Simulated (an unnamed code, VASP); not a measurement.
# KEu3: VASP beside the unnamed code

```
CELL_PARAMETERS angstrom
0.00000 4.75676 4.75676
4.75676 0.00000 4.75676
4.75676 4.75676 0.00000
ATOMIC_POSITIONS crystal
Eu 0.50000 0.50000 0.50000
Eu 0.75000 0.75000 0.75000
Eu 0.25000 0.25000 0.25000
K 0.00000 0.00000 0.00000
```

Alike in both runs: task single point; functional PBE; k mesh 5 × 5 × 5; occupations fermi-dirac, width 0.05 eV; collinear spin.

```csv
,VASP,unnamed code
version,VASP 6.6.1,unnamed code
potentials or method,"VASP PAW PBE potentials, release 64 (Eu, K_sv)",unnamed-code PAW
plane-wave cutoff (eV),520,420
valence electrons in the cell,60,60
```

VASP gave:

| Quantity | Value |
| --- | --- |
| gap on the k mesh at the Fermi level (eV) | none |
| pressure (GPa) | -1.0 |
| net moment per atom (μB) | 5.58 |
| size of the moment on the site where the two differ most (μB) | 6.74 |

**Question.** Which values does the unnamed code return?

**Answer.** gap on the k mesh at the Fermi level (eV): none; pressure (GPa): -0.8; net moment per atom (μB): 5.59; size of the moment on the site where the two differ most (μB): 7.17.

Site moments also hang on the region over which each program counts them. A gap of «none» marks a metal or a gap that the smearing closes.

Neither program's run includes spin-orbit coupling. Noted on VASP's run: too few bands were computed for a metal, which may touch its energy and stress.

How long it took:

- unnamed code: 9.3 s of wall time on 2 threads of an Intel Xeon 6975P-C (Granite Rapids), started by `dft run input.yaml --threads 2 --pin off --max-ram 5120MiB --backend cpu --events-out ev --progress --plain --runs-dir out`.

Each time is that of a single run on a shared host, so it is rough. A time includes anything else that the run computed. The unnamed code was a development build. These times show the scale of the cost.

Refining the calculation:

The output of the VASP run above holds a warning:

```
Your highest band is occupied at some k-points! Unless you are
performing a calculation for an insulator or semiconductor, without
unoccupied bands, you have included TOO FEW BANDS!! Please increase
the parameter NBANDS in file INCAR to ensure that the highest band
is unoccupied at all k-points. It is always recommended to include
a few unoccupied bands to accelerate the convergence of
molecular-dynamics runs (even for insulators or semiconductors),
since the presence of unoccupied bands improves wavefunction
prediction and helps to suppress 'band-crossings'.
```

With 42 bands the highest one wasn't always empty. A run without an empty band can't tell whether further states should be occupied, and if they should, its results are off.

The run was repeated with this line in the INCAR, and nothing else changed:

```
NBANDS = 59
```

The warning no longer appears.

|  | first run | second run |
| --- | --- | --- |
| pressure (GPa) | -0.96 | -0.94 |
| size of the cell's net moment (μB) | 22.32 | 22.33 |

Here the values hardly move, which could only be known by checking.

Both runs used VASP 6.6.1, the later one in a build with local bug fixes.
